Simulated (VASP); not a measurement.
Crystal: BeS.

```
Be S
1.0
     0.00000    2.31730    2.31730
     2.31730    0.00000    2.31730
     2.31730    2.31730    0.00000
Be S
1 1
Direct
  0.00000 0.00000 0.00000
  0.50000 0.50000 0.50000
```

Base run:

| Property | Result |
| --- | --- |
| Program | VASP 6.6.1 |
| Functional | PBE |
| Potentials or basis | VASP PAW PBE potentials, release 64 (Be, S) |
| Cutoff | 520 eV |
| k mesh | 8 × 8 × 8 |
| Occupations | gaussian, width 0.01 eV |
| Spin | no spin polarisation |

Its results: band gap on the k mesh 1.00 eV (least direct gap 4.15 eV); electronic dielectric tensor (diagonal) 9.36.

Q: The run is repeated on the same cell with these changes: functional from PBE to r2SCAN. What comes out?

A: Band gap on the k mesh 1.35 eV (least direct gap 4.60 eV); electronic dielectric tensor (diagonal) 8.03.

A k mesh can miss the band edges.

Run times: of two timed runs behind this (inputs of 2 atoms), the shorter took 42 s of wall time and the longer 16 min, on one MPI rank of AMD EPYC 9R45 (Zen 5). Launch command: `mpirun -np 1 vasp_std > vasp.out`. The hosts were shared with other jobs, which can slow a run.

Follow-up:

There is a warning in the output of one of the VASP runs behind these results (BeS, r2SCAN, 8×8×8 mesh):

```
One or more components of EFIELD_PEAD are too large for comfort. In
all probability, you are too near to the onset of Zener tunneling.
Possible SOLUTIONS:
) Choose a smaller electric field.
) Use a less dense grid of k-points.
```

The finite field is too strong for this gap and k mesh. Near the onset of Zener tunnelling the polarised state is no longer stable, and the response needn't be linear. A weaker field also needs a tight EDIFF, as the signal shrinks with it.

So the calculation was run again with this line in the INCAR, and nothing else changed:

```
EFIELD_PEAD = 0.002 0.002 0.002
```

The warning no longer appears.

|  | first run | second run |
| --- | --- | --- |
| electronic dielectric constant, mean of the diagonal | 8.03 | 8.08 |
| largest Born charge in size, mean of the diagonal (e) | 2.90 | 2.95 |

With the change the largest Born charge rises by 0.05 e. The weaker field's signal is nearer the noise of the electronic convergence, so the difference is a guide to the uncertainty rather than a correction.

Both runs used VASP 6.6.1, the later one in a build with local bug fixes that don't change this comparison. The second took 255 s on one core of an Intel Xeon 6975P-C, on a shared host.
